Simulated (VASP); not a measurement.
# TaN (Fm-3m) in VASP: settings compared

One crystal, TaN, is run at these levels: PBEsol, LDA, PBE, PBE+D3(BJ); tasks: relaxation of cell and atoms.

Program: VASP 6.6.1. These are calculated values, not measurements. Logs are shortened: lines on timing, memory, paths and dates and some standing lists are left out, and cuts for length are marked.

### Step 1. The structure

It takes space group Fm-3m (No. 225, cubic). Conventional cell: a = 4.423 Å, b = 4.423 Å, c = 4.423 Å, α = 90.00°, β = 90.00°, γ = 90.00°. Ta (site symmetry m-3m) has 6 N at 2.21 Å as nearest neighbours. N (site symmetry m-3m) is surrounded by 6 Ta at 2.21 Å.

The cell comes from a database or a generator and needn't be the stable form of this composition.

### Step 2. Relaxation of cell and atoms, PBEsol

INCAR

```
ALGO = Normal ; EDIFF = 1E-7
EDIFFG = -0.005 ; ENCUT = 600
GGA = PS ; IBRION = 2
ISIF = 3 ; ISMEAR = 0
LASPH = True ; LCHARG = False
LREAL = False ; LWAVE = False
NELM = 60 ; NSW = 90
PREC = Accurate ; SIGMA = 0.1
```

KPOINTS

```
k-points
0
Gamma
  16 16 16
```

POSCAR

```
TaN
1.0
    0.0000000000      2.2113230000      2.2113230000
    2.2113230000      0.0000000000      2.2113230000
    2.2113230000      2.2113230000      0.0000000000
Ta N
1 1
Direct
    0.5000000000      0.5000000000      0.5000000000
    0.0000000000      0.0000000000      0.0000000000
```

Potentials or basis: VASP PAW PBE potentials, release 64 (Ta_pv, N).

Started as:

```bash
$ cat potpaw_PBE.64/Ta_pv/POTCAR potpaw_PBE.64/N/POTCAR > POTCAR
$ mpirun -np 1 vasp_std > vasp.out
```

OUTCAR:

```text
EDIFF = 1E-7
   EDIFFG = -0.005
   ENCUT = 600
   GGA = PS
   IBRION = 2
   ISIF = 3
   ISMEAR = 0
   LASPH = True
   LREAL = False
   NELM = 60
   NSW = 90
   PREC = Accurate

 ion  position               nearest neighbor table
   1  0.500  0.500  0.500-   2 2.21   2 2.21   2 2.21   2 2.21   2 2.21   2 2.21
   2  0.000  0.000  0.000-   1 2.21   1 2.21   1 2.21   1 2.21   1 2.21   1 2.21

  LATTYP: Found a face centered cubic cell.
 ALAT       =     4.4226460000

  Lattice vectors:

 A1 = (   0.0000000000,   2.2113230000,   2.2113230000)
 A2 = (   2.2113230000,   0.0000000000,   2.2113230000)
 A3 = (   2.2113230000,   2.2113230000,   0.0000000000)

Analysis of symmetry for initial positions (statically):
=====================================================================
 Subroutine PRICEL returns:
 Original cell was already a primitive cell.

 Routine SETGRP: Setting up the symmetry group for a
 face centered cubic supercell.

 Subroutine GETGRP returns: Found 48 space group operations
 (whereof 48 operations were pure point group operations)
 out of a pool of 48 trial point group operations.

The static configuration has the point symmetry O_h .

Analysis of symmetry for dynamics (positions and initial velocities):
=====================================================================
 Subroutine PRICEL returns:
 Original cell was already a primitive cell.

 Routine SETGRP: Setting up the symmetry group for a
 face centered cubic supercell.

 Subroutine GETGRP returns: Found 48 space group operations
 (whereof 48 operations were pure point group operations)
 out of a pool of 48 trial point group operations.

The dynamic configuration has the point symmetry O_h .

 Subroutine INISYM returns: Found 48 space group operations
 (whereof 48 operations are pure point group operations),
 and found     1 'primitive' translations

----------------------------------------------------------------------------------------

                                     Primitive cell

  volume of cell :      21.6265

  direct lattice vectors                    reciprocal lattice vectors
     0.000000000  2.211323000  2.211323000    -0.226108985  0.226108985  0.226108985
     2.211323000  0.000000000  2.211323000     0.226108985 -0.226108985  0.226108985
     2.211323000  2.211323000  0.000000000     0.226108985  0.226108985 -0.226108985

  length of vectors
     3.127282977  3.127282977  3.127282977     0.391632251  0.391632251  0.391632251

  position of ions in fractional coordinates (direct lattice)
     0.500000000  0.500000000  0.500000000
     0.000000000  0.000000000  0.000000000

  ion indices of the primitive-cell ions
   primitive index   ion index
                 1           1
                 2           2

----------------------------------------------------------------------------------------

 KPOINTS: k-points

Automatic generation of k-mesh.
 Grid dimensions read from file:
 generate k-points for:   16   16   16

 Generating k-lattice:

  Cartesian coordinates                     Fractional coordinates (reciprocal lattice)
    -0.014131812  0.014131812  0.014131812     0.062500000  0.000000000  0.000000000
     0.014131812 -0.014131812  0.014131812     0.000000000  0.062500000  0.000000000
     0.014131812  0.014131812 -0.014131812     0.000000000  0.000000000  0.062500000

  Length of vectors
     0.024477016  0.024477016  0.024477016

  Shift w.r.t. Gamma in fractional coordinates (k-lattice)
     0.000000000  0.000000000  0.000000000

 Subroutine IBZKPT returns following result:
 ===========================================

 Found    145 irreducible k-points:

 Following reciprocal coordinates:
            Coordinates               Weight
  0.000000  0.000000  0.000000      1.000000
  0.062500  0.000000  0.000000      8.000000
  0.125000  0.000000  0.000000      8.000000
  0.187500  0.000000  0.000000      8.000000
  0.250000  0.000000  0.000000      8.000000
  0.312500  0.000000  0.000000      8.000000
[... 16 lines left out ...]
 -0.125000  0.062500  0.000000     24.000000
 -0.062500  0.062500  0.000000     12.000000
 [... further k-points ...]
   k-points           NKPTS =    145   k-points in BZ     NKDIM =    145   number of bands    NBANDS=     12
   number of dos      NEDOS =    301   number of ions     NIONS =      2
   total plane-waves  NPLWV =  21952
   dimension x,y,z NGX =    28 NGY =   28 NGZ =   28
   dimension x,y,z NGXF=    56 NGYF=   56 NGZF=   56
   ions per type =               1   1
   NGX,Y,Z   is equivalent  to a cutoff of  14.88, 14.88, 14.88 a.u.
   NGXF,Y,Z  is equivalent  to a cutoff of  29.77, 29.77, 29.77 a.u.
 SYSTEM =  unknown system
   PREC   = accura    normal or accurate (medium, high low for compatibility)
   ISTART =      0    job   : 0-new  1-cont  2-samecut
   ICHARG =      2    charge: 1-file 2-atom 10-const
   ISPIN  =      1    spin polarized calculation?
   LNONCOLLINEAR =      F non collinear calculations
   LSORBIT =      F    spin-orbit coupling
   LASPH  =      T    aspherical Exc in radial PAW
   ENCUT  =  600.0 eV  44.10 Ry    6.64 a.u.   6.25  6.25  6.25*2*pi/ulx,y,z
   NELM   =     60;   NELMIN=  2; NELMDL= -5     # of ELM steps
   EDIFF  = 0.1E-06   stopping-criterion for ELM
   LREAL  =      F    real-space projection
   EDIFFG = -.5E-02   stopping-criterion for IOM
   NSW    =     90    number of steps for IOM
   IBRION =      2    ionic relax: 0-MD 1-quasi-New 2-CG
   NFREE  =      1    steps in history (QN), initial steepest desc. (CG)
   ISIF   =      3    stress and relaxation
   ISYM   =      2    0-nonsym 1-usesym 2-fastsym
   POTIM  = 0.5000    time-step for ionic-motion
   TEBEG  =    0.0;   TEEND  =   0.0 temperature during run
   PSTRESS=    0.0 pullay stress
   NELECT =      16.0000    total number of electrons
   NUPDOWN=      -1.0000    fix difference up-down
   EMIN   =  10.00;   EMAX   =-10.00  energy-range for DOS
   EFERMI =   0.00;   METHOD = LEGACY
   ISMEAR =     0;   SIGMA  =   0.10  broadening in eV -4-tet -1-fermi 0-gaus
   EFERMI_NEDOS =   21; number of points for ismear=-14 and -15
   IALGO  =     38    algorithm
   IMIX   =      4    mixing-type and parameters
     AMIX     =   0.40;   BMIX     =  1.00
     AMIX_MAG =   1.60;   BMIX_MAG =  1.00
  volume/ion in A,a.u.               =      10.81        72.97
  Fermi-wavevector in a.u.,A,eV,Ry     =   1.480651  2.798024 29.828417  2.192327
  Thomas-Fermi vector in A             =   2.594659
   LORBIT       =      0    0 simple, 1 ext, 2 COOP (PROOUT), +10 PAW based schemes
   GGA     = PS    functional components
   LHFCALC =     F    Hartree Fock is set to
   AEXX    =    0.0000 exact exchange contribution
   IVDW    =     0    specifies the selected vdW correction
   LEPSILON=     F    determine dielectric tensor
   LRPA    =     F    only Hartree local field effects (RPA)
 conjugate gradient relaxation of ions
 non-spin polarized calculation
 Gauss-broadening in eV      SIGMA  =   0.10
  energy-cutoff  :      600.00
  volume of cell :       21.63
 maximum number of plane-waves:       740
 NGX is ok and might be reduce to    28
   NGX = 13   NGY = 13   NGZ = 13

--------------------------------------- Ionic step        1  -------------------------------------------

 number of electron      15.9999999 magnetization

 Free energy of the ion-electron system (eV)
  ---------------------------------------------------
  ext. energy  EPLUGINS =         0.00000000
  ---------------------------------------------------
  free energy    TOTEN  =       -23.19482767 eV

  energy without entropy =      -23.18901889  energy(sigma->0) =      -23.19192328

------------------------ aborting loop because EDIFF is reached ----------------------------------------

  FORCE on cell =-STRESS in cart. coord.  units (eV):
  Direction    XX          YY          ZZ          XY          YZ          ZX
  --------------------------------------------------------------------------------------
  -------------------------------------------------------------------------------------
  Total       -1.3337480     -1.3337480     -1.3337480      0.0000000      0.0000000     -0.0000000
  in kB      -98.8092994    -98.8092994    -98.8092994      0.0000000      0.0000000     -0.0000000
  external PRESSURE =     -98.8092994 kB  Pullay stress =       0.0000000 kB
[... 21 lines left out ...]
  energy  without entropy=      -23.1890188907  energy(sigma->0) =      -23.19192328

--------------------------------------- Ionic step        2  -------------------------------------------

 number of electron      16.0000000 magnetization

 E-fermi :  10.3089     XC(G=0): -14.0414

 val. band max:       10.2927664886   @ k =  -0.3125   0.3750   0.1875
 cond. band min:      10.3099743065   @ k =  -0.3125   0.3125   0.1250
 fundamental gap:      0.0172078179
 Fermi energy:        10.3089058677

 k-point     1 :       0.0000    0.0000    0.0000
  band No.  band energies     occupation
      1     -25.2258      2.00000
      2     -25.2258      2.00000
      3     -25.2258      2.00000
      4      -9.1664      2.00000
      5       6.2930      2.00000
      6       6.2930      2.00000
      7       6.2930      2.00000
      8       7.9494      2.00000
      9       7.9494      2.00000
     10       7.9494      2.00000
     11      10.3622      0.45118
     12      10.3622      0.45118
[... 414 lines left out ...]
  energy  without entropy=      -23.2090957536  energy(sigma->0) =      -23.21191503

--------------------------------------- Ionic step        4  -------------------------------------------

 number of electron      16.0000000 magnetization

 Free energy of the ion-electron system (eV)
  ---------------------------------------------------
  ext. energy  EPLUGINS =         0.00000000
  ---------------------------------------------------
  free energy    TOTEN  =       -23.21474647 eV

  energy without entropy =      -23.20911169  energy(sigma->0) =      -23.21192908

 E-fermi :   9.5085     XC(G=0): -13.6581

 val. band max:        9.5013194679   @ k =  -0.2500   0.3750   0.1250
 cond. band min:       9.5154639776   @ k =  -0.3125   0.3125   0.1250
 fundamental gap:      0.0141445097
 Fermi energy:         9.5084511223

 k-point     1 :       0.0000    0.0000    0.0000
  band No.  band energies     occupation
      1     -26.1619      2.00000
      2     -26.1619      2.00000
      3     -26.1619      2.00000
      4      -9.3930      2.00000
      5       5.6882      2.00000
      6       5.6882      2.00000
      7       5.6882      2.00000
      8       7.3548      2.00000
      9       7.3548      2.00000
     10       7.3548      2.00000
     11       9.5474      0.58187
     12       9.5474      0.58187
[... 374 lines left out ...]
  FREE ENERGIE OF THE ION-ELECTRON SYSTEM (eV)
  ---------------------------------------------------
  free  energy   TOTEN  =       -23.2147464679 eV

  energy  without entropy=      -23.2091116863  energy(sigma->0) =      -23.21192908

 reached required accuracy - stopping structural energy minimisation
```

Run time: 79 s. Hardware: 1 thread of Intel Xeon Platinum 8488C (Sapphire Rapids), shared host; peak memory 0.21 GiB.

What came out:

```
Free energy                            : -23.2147 eV
Relaxed volume                         : 10.50 Å³/atom
Relaxed cell                           : a = 3.097 Å, b = 3.097 Å, c = 3.097 Å, α = 60.00°, β = 60.00°, γ = 60.00°
Space group after relaxing (to 0.05 Å) : Fm-3m (No. 225)
Energy gained by relaxing              : 10.0 meV/atom
Ionic steps                            : 4
Pressure after relaxing                : 0.0 GPa
Band gap on the k mesh                 : none (metal or under the smearing width)
```

The path:
| step | energy change (eV) | largest force (eV/Å) | pressure (GPa) | volume (Å³) |
| --- | --- | --- | --- | --- |
| 1 | 0.0000 | 0.0000 | -9.88 | 21.63 |
| 2 | 0.0969 | 0.0000 | 28.63 | 19.61 |
| 3 | -0.0199 | 0.0000 | -0.25 | 21.01 |
| 4 | -0.0199 | 0.0000 | -0.02 | 21.00 |

Final structure:
```cif
data_structure
_symmetry_space_group_name_H-M 'P 1'
_symmetry_Int_Tables_number 1
_cell_length_a 3.0968
_cell_length_b 3.0968
_cell_length_c 3.0968
_cell_angle_alpha 60.000
_cell_angle_beta 60.000
_cell_angle_gamma 60.000
_cell_volume 21.00
loop_
_atom_site_label
_atom_site_type_symbol
_atom_site_fract_x
_atom_site_fract_y
_atom_site_fract_z
_atom_site_occupancy
Ta1 Ta 0.50000 0.50000 0.50000 1
N1 N 0.00000 0.00000 0.00000 1
```

Caveat: the PAW data sets were made with another functional, which shifts forces and pressure a little. Spin-orbit coupling is left out, which matters for the levels of Ta.

[end of part 1 of 2]

The «fundamental gap» in VASP's log is the distance between the sampled levels on either side of the Fermi energy, which even a metal has on a finite mesh.
